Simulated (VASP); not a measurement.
# Aluminum: melt and quench, part 6 of 8

Aim: melt Aluminum, cool it fast and look at the structure left behind. The start is a cell from a database of measured crystal structures.

VASP 6.6.1; PBEsol; plane waves and PAW (Al).

So far, mean temperature over the second half (K): step 3 (molecular dynamics, ensemble rescale, TEBEG 2000) 1993; step 4 (molecular dynamics, ensemble langevin, TEBEG 2000) 977.

**5. Molecular dynamics, ensemble nose, TEBEG 300**

INCAR

```
SYSTEM = Al
PREC = Normal
ENCUT = 220
EDIFF = 1E-04
NELM = 120
ISMEAR = -1
SIGMA = 0.0259
LREAL = Auto
ALGO = VeryFast
GGA = PS
LWAVE = .FALSE.
LCHARG = .FALSE.
KPAR = 4
IBRION = 0
NSW = 72
POTIM = 2
TEBEG = 300
TEEND = 300
ISYM = 0
ISIF = 2
NELMIN = 4
MAXMIX = 40
NBLOCK = 1
RANDOM_SEED = 757308 0 0
NWRITE = 1
MDALGO = 2
SMASS = 1
```

POSCAR

```
Al
   1.00000000000000
     0.0000000000000000    6.0875656656999997    6.0875656656999997
     6.0875656656999997    0.0000000000000000    6.0875656656999997
     8.1167542210000008    8.1167542210000008    0.0000000000000000
  Al
    36
Direct
     0.8982402672049504   -0.0601455499341739    0.8893646130846244
     0.0216051230169662    0.2123511767000690    0.1249378652393198
     0.7937827164629745    0.1539842803416212    0.4202253696443496
     0.0289049806713433    0.7855370503578319    0.6560132206056073
    -0.1068503471186609    0.4141074298759462    0.9133337116552057
     0.8601716824642341    0.4983022909288429    0.2216434028908950
    -0.1848501933757127    0.5670866281413558    0.4571773740626595
     0.0289266114245917    0.3527390263614404    0.6426397748723527
     0.7224648251212652    0.7343190855542340   -0.0695201295176285
    -0.2013436999702916    1.0598410385797858    0.1345069621297383
    -0.0098906776265117    0.8212298813476018    0.3392608495001541
     0.7574781856988309    0.6764516173183494    0.6794202056738907
     0.1638585806173462    1.0703071744441448   -0.0958967505393791
     0.2216136822936869   -0.0102617339858038    0.2899299431712383
     0.0982119199435976    0.1701325383721552    0.4704781382910924
     0.2679732025491084    0.9154398755054365    0.7350423459694687
     0.3356578937461693    0.3448835639608379    0.0817724126320610
     0.1985612021404805    0.4682504438975723    0.3012799186800911
     0.3923099898703420    0.2578146243597389    0.5043067230006476
     0.2742781081777645    0.3824848993937557    0.7204142738814296
     0.0863295529240338    0.7395307263759945    1.0896120383261769
     0.3589614984993942    0.7848241997939506    0.1178241603724419
     0.2909699321280635    0.6132561430986704    0.4066920364715122
     0.0807532512251608    0.5559337280803308    0.9388381455481282
     0.6108513553357823    0.8483408314328749    0.1673084477243020
     0.4589287389818609    0.1091014750941714    0.2817363680204831
     0.6257070189518394    0.9395044528999751    0.4692666634489530
     0.5449323533368654    0.0144321276379172    0.7140223208680532
     0.7109212561801138    0.2605955162233756    0.8963249888228972
     0.6012392950888145    0.3652712043454547    0.2100852122065273
     0.7694203968481214    0.1922685529389670    0.6653220425044484
     0.4660989168246875    0.1240708515675398    0.9301511486881199
     0.4863756983694759    0.6279413485440551    0.9268815436590744
     0.5749551645856751    0.4991641342528773    0.4674643693266906
     0.3626744530661754    0.8161871455871217    0.5067765740568821
     0.4908918606857465    0.5090340153916879    0.7390538905108743

  0.54645217E-03  0.22332273E-02 -0.39710327E-02
 -0.32362194E-02  0.67947179E-03  0.40837513E-02
  0.54113539E-03 -0.13832279E-02  0.78983216E-03
  0.84683573E-03 -0.13449723E-02  0.45343481E-02
  0.31367839E-02  0.10499489E-01 -0.24225036E-03
  0.49708279E-02  0.70927329E-02  0.29356749E-02
 -0.15038682E-03  0.10433154E-02 -0.26939465E-02
 -0.62260235E-03 -0.43366694E-02 -0.57443981E-02
 -0.34187302E-02  0.76178110E-02  0.26609063E-02
  0.24056782E-02  0.23138133E-02 -0.62146418E-03
  0.49993454E-02  0.28050872E-02  0.12768954E-02
 -0.77098594E-03  0.16624438E-02  0.38804900E-04
 -0.82925247E-03 -0.35034588E-02 -0.49901443E-02
  0.15087178E-03 -0.87885145E-02  0.47352929E-03
  0.58100767E-02 -0.11949366E-02 -0.14705333E-02
 -0.12064440E-02 -0.66711456E-02  0.64518201E-03
  0.56530153E-02 -0.67447495E-02  0.18765383E-02
 -0.20923126E-02  0.14500021E-03  0.73934317E-03
 -0.33482565E-02 -0.77544283E-02 -0.70884986E-03
  0.78366227E-03  0.37198954E-03 -0.76491376E-02
  0.59890723E-03 -0.25404889E-02 -0.42834628E-02
 -0.18016021E-02  0.27179751E-02  0.68908183E-03
  0.21089017E-02  0.14841710E-02 -0.61068215E-02
  0.32545052E-02  0.79772648E-02 -0.57473810E-02
 -0.40657550E-02  0.18301879E-02 -0.36976476E-02
 -0.21776077E-02 -0.49463970E-02 -0.24669442E-02
  0.37656106E-02 -0.19211666E-02  0.13573838E-02
 -0.53397187E-03  0.29203502E-02  0.52366574E-02
  0.53489634E-02 -0.10268889E-01  0.46926097E-02
  0.15101720E-02 -0.22765517E-02  0.12931904E-01
  0.21174110E-02  0.22285627E-02  0.73260740E-03
  0.24654014E-02 -0.62091722E-02  0.40925965E-02
 -0.22515950E-02 -0.46411385E-02 -0.88174556E-02
  0.19933560E-02  0.24393817E-02  0.24976288E-02
  0.25642286E-02  0.38748163E-02  0.34599285E-02
 -0.38123199E-02  0.12440286E-02 -0.41696865E-02

           1
   2.00000000000000
  0.10000000E+01  0.00000000E+00  0.00000000E+00  0.00000000E+00
  0.89786503E+00  0.93892505E+00  0.89019631E+00
  0.22919186E-01  0.21237878E+00  0.12411974E+00
  0.79359635E+00  0.15443014E+00  0.42002431E+00
  0.29289788E-01  0.78664195E+00  0.65539321E+00
  0.89431932E+00  0.41285817E+00  0.91504357E+00
  0.86100249E+00  0.49843597E+00  0.22276798E+00
  0.81490336E+00  0.56644801E+00  0.45761928E+00
  0.27372876E-01  0.35240551E+00  0.64273650E+00
  0.72471489E+00  0.73294323E+00  0.93066938E+00
  0.79853912E+00  0.59754042E-01  0.13516498E+00
  0.98995863E+00  0.82180009E+00  0.34006505E+00
  0.75788430E+00  0.67605825E+00  0.67952525E+00
  0.16259956E+00  0.69926737E-01  0.90418425E+00
  0.22022300E+00  0.99128452E+00  0.28880743E+00
  0.96819648E-01  0.17104168E+00  0.47122791E+00
  0.26718150E+00  0.91644354E+00  0.73399232E+00
  0.33392958E+00  0.34722839E+00  0.81406716E-01
  0.19905018E+00  0.46800437E+00  0.30094892E+00
  0.39146975E+00  0.25842198E+00  0.50302618E+00
  0.27295396E+00  0.38129601E+00  0.72149904E+00
  0.85110205E-01  0.73934279E+00  0.89900563E-01
  0.35981712E+00  0.78419497E+00  0.11785216E+00
  0.28986414E+00  0.61235560E+00  0.40788708E+00
  0.80584937E-01  0.55421381E+00  0.94093001E+00
  0.61121247E+00  0.84676490E+00  0.16748858E+00
  0.45806867E+00  0.10915106E+00  0.28116261E+00
  0.62499583E+00  0.94066159E+00  0.46932667E+00
  0.54636001E+00  0.14724911E-01  0.71367116E+00
  0.70912657E+00  0.26393190E+00  0.89514071E+00
  0.60274157E+00  0.36801756E+00  0.20839756E+00
  0.76955900E+00  0.19237064E+00  0.66576722E+00
  0.46534624E+00  0.12616811E+00  0.92918569E+00
  0.48453473E+00  0.62688544E+00  0.92711867E+00
  0.57543872E+00  0.49950115E+00  0.46770278E+00
  0.36345810E+00  0.81654022E+00  0.50714361E+00
  0.49103751E+00  0.50751846E+00  0.73925119E+00
  0.79483123E-03  0.14815249E-02 -0.79866331E-03
 -0.23593305E-02 -0.86316474E-03 -0.22753613E-03
 -0.17492661E-03  0.14138017E-02 -0.23197247E-02
 -0.13134001E-02 -0.18539984E-02 -0.91235683E-03
  0.17285251E-02  0.96608091E-03 -0.33510306E-03
 -0.45933707E-02  0.51766702E-02  0.50674852E-03
  0.17854473E-02 -0.50923304E-03  0.16305711E-02
 -0.62316245E-03 -0.40319172E-04  0.35770278E-02
 -0.23128309E-03  0.14802238E-02 -0.67172707E-03
  0.33829380E-03 -0.64263683E-04 -0.21495751E-02
  0.28984816E-02 -0.31159935E-02  0.29040799E-02
  0.45667766E-03 -0.69267020E-02  0.39044744E-02
 -0.14701879E-02  0.72168496E-04  0.51612619E-03
  0.16536941E-02 -0.20537103E-02  0.46541698E-03
  0.73365379E-03  0.10817387E-03  0.25490894E-03
  0.41469255E-03 -0.14458280E-02  0.16031387E-02
  0.12515917E-02  0.81707309E-03 -0.39490545E-02
 -0.31265105E-02  0.69674765E-03  0.11077422E-02
  0.33950357E-04  0.24978964E-02 -0.24421523E-02
 -0.27196927E-02  0.22796257E-03 -0.32720297E-03
 -0.94691797E-04  0.14520087E-02  0.12126976E-02
 -0.25636169E-03 -0.13155376E-02  0.20421173E-02
 -0.22624884E-02 -0.12732874E-03 -0.69028858E-04
 -0.26138726E-03  0.32319464E-02 -0.70767438E-03
 -0.18524113E-03 -0.28854134E-02  0.13846792E-02
  0.15695739E-02  0.13088373E-02 -0.13656731E-02
 -0.26093311E-02  0.25317680E-02  0.70580000E-03
 -0.12416379E-02  0.16774216E-02  0.33043577E-03
  0.48354212E-03 -0.32660099E-03  0.46127960E-03
  0.19327492E-02 -0.26704638E-02  0.10977054E-02
  0.51573808E-02  0.23562948E-02 -0.51808702E-02
 -0.21046197E-02  0.50164609E-03 -0.79359398E-03
  0.57438797E-02 -0.32804117E-02 -0.14207387E-02
 -0.11570664E-02 -0.11045358E-02  0.20376249E-02
 -0.15119644E-02 -0.17556199E-03  0.42563214E-04
  0.13196896E-02  0.76082018E-03 -0.21144627E-02
  0.00000000E+00  0.00000000E+00  0.00000000E+00
  0.00000000E+00  0.00000000E+00  0.00000000E+00
  0.00000000E+00  0.00000000E+00  0.00000000E+00
  0.00000000E+00  0.00000000E+00  0.00000000E+00
  0.00000000E+00  0.00000000E+00  0.00000000E+00
  0.00000000E+00  0.00000000E+00  0.00000000E+00
  0.00000000E+00  0.00000000E+00  0.00000000E+00
  0.00000000E+00  0.00000000E+00  0.00000000E+00
  0.00000000E+00  0.00000000E+00  0.00000000E+00
  0.00000000E+00  0.00000000E+00  0.00000000E+00
  0.00000000E+00  0.00000000E+00  0.00000000E+00
  0.00000000E+00  0.00000000E+00  0.00000000E+00
  0.00000000E+00  0.00000000E+00  0.00000000E+00
  0.00000000E+00  0.00000000E+00  0.00000000E+00
  0.00000000E+00  0.00000000E+00  0.00000000E+00
  0.00000000E+00  0.00000000E+00  0.00000000E+00
  0.00000000E+00  0.00000000E+00  0.00000000E+00
  0.00000000E+00  0.00000000E+00  0.00000000E+00
  0.00000000E+00  0.00000000E+00  0.00000000E+00
  0.00000000E+00  0.00000000E+00  0.00000000E+00
  0.00000000E+00  0.00000000E+00  0.00000000E+00
  0.00000000E+00  0.00000000E+00  0.00000000E+00
  0.00000000E+00  0.00000000E+00  0.00000000E+00
  0.00000000E+00  0.00000000E+00  0.00000000E+00
  0.00000000E+00  0.00000000E+00  0.00000000E+00
  0.00000000E+00  0.00000000E+00  0.00000000E+00
  0.00000000E+00  0.00000000E+00  0.00000000E+00
  0.00000000E+00  0.00000000E+00  0.00000000E+00
  0.00000000E+00  0.00000000E+00  0.00000000E+00
  0.00000000E+00  0.00000000E+00  0.00000000E+00
  0.00000000E+00  0.00000000E+00  0.00000000E+00
  0.00000000E+00  0.00000000E+00  0.00000000E+00
  0.00000000E+00  0.00000000E+00  0.00000000E+00
  0.00000000E+00  0.00000000E+00  0.00000000E+00
  0.00000000E+00  0.00000000E+00  0.00000000E+00
  0.00000000E+00  0.00000000E+00  0.00000000E+00
```

KPOINTS

```
Automatic mesh
0
Gamma
2 2 2
0 0 0
```

PAW data sets: Al (PBE family, release 64).

The run is started by

```
> mpirun -np 4 vasp_std
```

Output:

```text
[banner, memory and clock lines left out]
running    4 mpi-ranks, on    1 nodes
[...]
[... a notice as in an earlier step ...]

 LDA part: xc-table for (Slater+PW92), standard interpolation
|                                                                             |
|           W    W    AA    RRRRR   N    N  II  N    N   GGGG   !!!           |
|           W    W   A  A   R    R  NN   N  II  NN   N  G    G  !!!           |
|           W    W  A    A  R    R  N N  N  II  N N  N  G       !!!           |
|           W WW W  AAAAAA  RRRRR   N  N N  II  N  N N  G  GGG   !            |
|           WW  WW  A    A  R   R   N   NN  II  N   NN  G    G                |
|           W    W  A    A  R    R  N    N  II  N    N   GGGG   !!!           |
|                                                                             |
|     The initial velocities result in a center-of-mass drift but there       |
|     must be no drift. The drift will be removed!                            |
|                                                                             |

[...]
19 T=   489. E= -.13651643E+03 F= -.14216067E+03 E0= -.14214786E+03  EK= 0.22133E+01 SP= 0.32E+01 SK= 0.27E+00
     25 T=   569. E= -.13651737E+03 F= -.14310504E+03 E0= -.14309174E+03  EK= 0.25741E+01 SP= 0.35E+01 SK= 0.53E+00
     31 T=   493. E= -.13651560E+03 F= -.14355921E+03 E0= -.14354648E+03  EK= 0.22318E+01 SP= 0.39E+01 SK= 0.88E+00
     37 T=   342. E= -.13651395E+03 F= -.14360456E+03 E0= -.14359332E+03  EK= 0.15484E+01 SP= 0.45E+01 SK= 0.11E+01
     43 T=   254. E= -.13651408E+03 F= -.14374085E+03 E0= -.14373122E+03  EK= 0.11505E+01 SP= 0.50E+01 SK= 0.11E+01
     49 T=   217. E= -.13651427E+03 F= -.14398519E+03 E0= -.14397638E+03  EK= 0.97974E+00 SP= 0.55E+01 SK= 0.96E+00
     55 T=   177. E= -.13651394E+03 F= -.14413340E+03 E0= -.14412439E+03  EK= 0.80292E+00 SP= 0.60E+01 SK= 0.79E+00
     61 T=   140. E= -.13651362E+03 F= -.14419315E+03 E0= -.14418327E+03  EK= 0.63321E+00 SP= 0.65E+01 SK= 0.58E+00
     67 T=   122. E= -.13651366E+03 F= -.14426938E+03 E0= -.14425862E+03  EK= 0.55218E+00 SP= 0.68E+01 SK= 0.38E+00
     71 T=   115. E= -.13651366E+03 F= -.14431623E+03 E0= -.14430493E+03  EK= 0.52090E+00 SP= 0.70E+01 SK= 0.26E+00
     72 T=   113. E= -.13651365E+03 F= -.14432347E+03 E0= -.14431204E+03  EK= 0.51161E+00 SP= 0.71E+01 SK= 0.23E+00
[...]
prediction of wavefunctions
 wavefunctions rotated
```

Run time: 11 min. Hardware: 4 MPI ranks of AMD EPYC 7R43, shared host; peak memory 1.3 GiB; 42 min of CPU time.

OUTCAR, selected parts (step 5):

```text
  Total        9.0565856     11.4989989      4.9185701      5.2046056     -0.6378298      0.9535455
  in kB       24.1198925     30.6246339     13.0993499     13.8611318     -1.6986962      2.5395240
  external PRESSURE =      22.6146254 kB  Pullay stress =       0.0000000 kB

 POSITION                                       TOTAL-FORCE (eV/Angst)
 -----------------------------------------------------------------------------------
     13.12898     12.70399     11.23099        -0.123067     -0.129079      0.255331
      2.23742      1.13778      1.58064        -0.119935      0.121660     -0.136381
      4.06280      8.69463      5.73845         0.040396     -0.131634      0.200228
     10.41775      5.28326      5.28106        -0.112857      0.293540     -0.177697
     10.07202     12.75585      7.82268        -0.179538      0.201416      0.105868
      4.79911      7.78467      8.22832         0.155620     -0.190463      0.057592
      7.16689      9.05089      8.32258         0.236753     -0.034500      0.291585
      7.37728      5.72556      1.73410        -0.066282      0.041758      0.296626
     12.10454     11.65826      8.98007         0.019689     -0.104206      0.189080
      1.36115      5.81973      5.54010         0.191948      0.262729     -0.362515
      7.56037      8.40021     11.14958        -0.034422      0.313318      0.368782
      9.45981     10.46423      8.90704         0.246608     -0.171329      0.179707
      7.63840      8.42013      1.37264        -0.326536      0.256517     -0.181242
      2.27658      3.77076      1.53042        -0.380531     -0.124760     -0.337118
[...]
-----------------------------------------------------------------------------------
    total drift:                               -0.002003      0.002743      0.003036

  FREE ENERGIE OF THE ION-ELECTRON SYSTEM (eV)
  ---------------------------------------------------
  free  energy   TOTEN  =      -144.3234692261 eV

  energy  without entropy=     -144.3006118291  energy(sigma->0) =     -144.31204053

[... 2 parts as in an earlier step ...]

[... 1 further part left out ...]
[key lines of the parts left out:]
E-fermi :   7.8745
```

Rows from the run:

```csv
time (fs),T (K),potential (meV/atom),conserved (meV/atom)
2.0,545,0.0,0.00
12.0,538,-1.1,-0.01
20.0,485,1.5,0.02
30.0,442,0.2,0.07
40.0,508,-17.3,0.03
50.0,569,-39.0,0.01
58.0,535,-49.3,0.04
68.0,416,-52.7,0.09
78.0,303,-53.5,0.11
88.0,246,-57.8,0.10
96.0,222,-62.4,0.10
106.0,191,-66.6,0.11
116.0,157,-68.5,0.11
126.0,132,-69.9,0.12
134.0,122,-71.4,0.12
144.0,113,-72.9,0.12
```

Mean square displacement at the end: Al 0.19 Å².

Positions (Å) and forces (eV/Å) at 144.0 fs:

```xyz
36
Lattice="0.000 6.088 6.088 6.088 0.000 6.088 8.117 8.117 0.000" Properties=species:S:1:pos:R:3:forces:R:3 pbc="T T T"
Al   13.129   12.704   11.231   -0.123   -0.129    0.255
Al    2.237    1.138    1.581   -0.120    0.122   -0.136
Al    4.063    8.695    5.738    0.040   -0.132    0.200
Al   10.418    5.283    5.281   -0.113    0.294   -0.178
Al   10.072   12.756    7.823   -0.180    0.201    0.106
Al    4.799    7.785    8.228    0.156   -0.190    0.058
Al    7.167    9.051    8.323    0.237   -0.035    0.292
Al    7.377    5.726    1.734   -0.066    0.042    0.297
Al   12.105   11.658    8.980    0.020   -0.104    0.189
Al    1.361    5.820    5.540    0.192    0.263   -0.363
Al    7.560    8.400   11.150   -0.034    0.313    0.369
Al    9.460   10.464    8.907    0.247   -0.171    0.180
Al    7.638    8.420    1.373   -0.327    0.257   -0.181
Al    2.277    3.771    1.530   -0.381   -0.125   -0.337
Al    4.929    4.465    1.752   -0.070    0.098   -0.119
Al   11.086    7.153    7.137    0.447    0.448    0.147
Al    2.987    2.403    3.916   -0.446    0.242    0.096
Al    5.313    3.767    4.422    0.221   -0.076   -0.020
Al    5.563    6.352    3.898    0.050   -0.079   -0.148
Al    8.264    7.524    3.819   -0.156   -0.349   -0.016
Al    5.170    1.084    4.782    0.082    0.111    0.132
Al    5.708    3.194    7.012    0.463   -0.045   -0.166
Al    7.749    5.018    4.962   -0.188    0.100    0.262
Al   10.962    7.834    4.098   -0.137   -0.032   -0.023
Al    6.240    5.445    8.838    0.069   -0.142   -0.145
Al    3.100    5.117    3.733   -0.275    0.167    0.099
Al    9.401    7.849    9.386    0.182   -0.339   -0.137
Al    5.770    8.973    3.421   -0.021    0.076   -0.220
Al    9.316   11.347    5.707   -0.152   -0.013   -0.057
Al    4.357    5.550    6.589   -0.144    0.012   -0.283
Al    6.772   10.093    5.673   -0.162    0.031    0.046
Al    8.390   10.302    3.367    0.173    0.096   -0.058
Al   11.422   10.037    6.722    0.166   -0.193    0.257
Al    6.462    7.438    6.171    0.073   -0.167   -0.350
Al    8.460    6.380    7.425    0.211   -0.259   -0.231
Al    9.085    8.726    6.078    0.064   -0.289    0.185
```

Second half of the stage. The pair distribution g(r), Al-Al by r; read off at these points:

```csv
r (Å),"pair distribution g(r), Al-Al"
0.04,0
0.30,0
0.64,0
0.90,0
1.16,0
1.41,0
1.76,0
2.01,0
2.27,0
2.61,2.29
2.79,5.09
2.87,3.69
3.13,0.707
3.39,0.451
3.73,0.413
3.99,0.573
4.24,0.559
4.59,1.45
4.76,1.73
4.84,1.46
5.10,0.964
5.36,1.09
5.53,1.26
5.70,1.02
5.96,0.759
```

Beyond half the shortest lattice vector, 4.3 Å, g(r) counts periodic images.

**A fault in the set-up: the k mesh of a metal's dynamics**

The dynamics in step 5 has a 2×2×2 mesh on 36 atoms. A supercell needs fewer k points than a small cell, but a metal's forces depend on its Fermi surface, which so few points may not resolve. VASP doesn't warn of that. Single points on the positions of the run's POSCAR and of its CONTCAR, with a tighter EDIFF, measure it:

| k mesh | r.m.s. force error at CONTCAR (meV/Å) | energy at CONTCAR less that at POSCAR (meV/atom) | wall time |
| --- | --- | --- | --- |
| 2×2×2 | 56.4 | -73.6 | 70 s on 4 ranks, 2 runs |
| 3×3×3 | 25.1 | -73.4 | 1.7 min on 4 ranks, 2 runs |
| 4×4×4 | 17.2 | -74.7 | 1.8 min on 4 ranks, 2 runs |
| 5×5×5 | 14.3 | -72.7 | 4.8 min on 4 ranks, 2 runs |
| 6×6×6 | reference | -73.8 | 11 min on 4 ranks, 2 runs |

On the first mesh the force components are off by 56 meV/Å (29 % of the r.m.s. force), and the energy difference by 0.2 meV/atom. On 4×4×4 those errors are 17 meV/Å (8.8 % of the r.m.s. force) and 0.9 meV/atom.

Below, "first run" is the dynamics in step 5. The rerun repeats the dynamics from the same start on the 4×4×4 mesh. Changes from the first run's INCAR to the rerun's:

```diff
-KPAR = 4
+KPAR = 16
```

The rerun's KPOINTS:

```
Automatic mesh
0
Gamma
4 4 4
0 0 0
```

KPAR sets how the ranks divide the work, and VASP may round the number of bands up to suit it. The runs side by side (means are over each run's second half):

| run | k mesh | mean temperature (K) | mean potential energy above the first step (meV/atom) | r.m.s. displacement at the end, less the common drift (Å) | wall time |
| --- | --- | --- | --- | --- | --- |
| first run | 2×2×2 | 191 | -64.9 | 0.44 | 11 min on 4 ranks |
| the same again | 2×2×2 | 191 | -64.9 | 0.44 | 9.6 min on 4 ranks |
| rerun | 4×4×4 | 191 | -66.9 | 0.44 | 7.9 min on 16 ranks |

The first run was on 4 MPI ranks of AMD EPYC 7R43 (Zen 3), shared host. The later ones used another build of VASP 6.6.1, on AMD EPYC (Zen 3 and Zen 4) in virtual machines on shared hosts, so their times compare only roughly.

The mean temperature stays at 191 K, the mean potential energy above the first step goes from -64.9 to -66.9 meV/atom and the r.m.s. displacement at the end, less the common drift stays at 0.44 Å. Values from runs this short scatter by chance, so the single points are the cleaner test. An error of the size that they show can bias averages and structure, though runs this short can't measure by how much. Later steps weren't repeated from the new trajectory.

(Continued in part 7 of 8.)

[Lines on the potential files, build, host, timing and source positions are cut from VASP's logs without a mark.]

[Logs are printed without paths, hosts, clocks, repeated set-up lines and the standing remarks that a program may print on its own settings, such as how far it seeks lower states.]

[Hosts, paths, dates, database ids (printed as entryN), source tags and the programs' standing remarks are cut or masked in the printed files.]

[Runs that stopped without an error message from VASP are left out.]
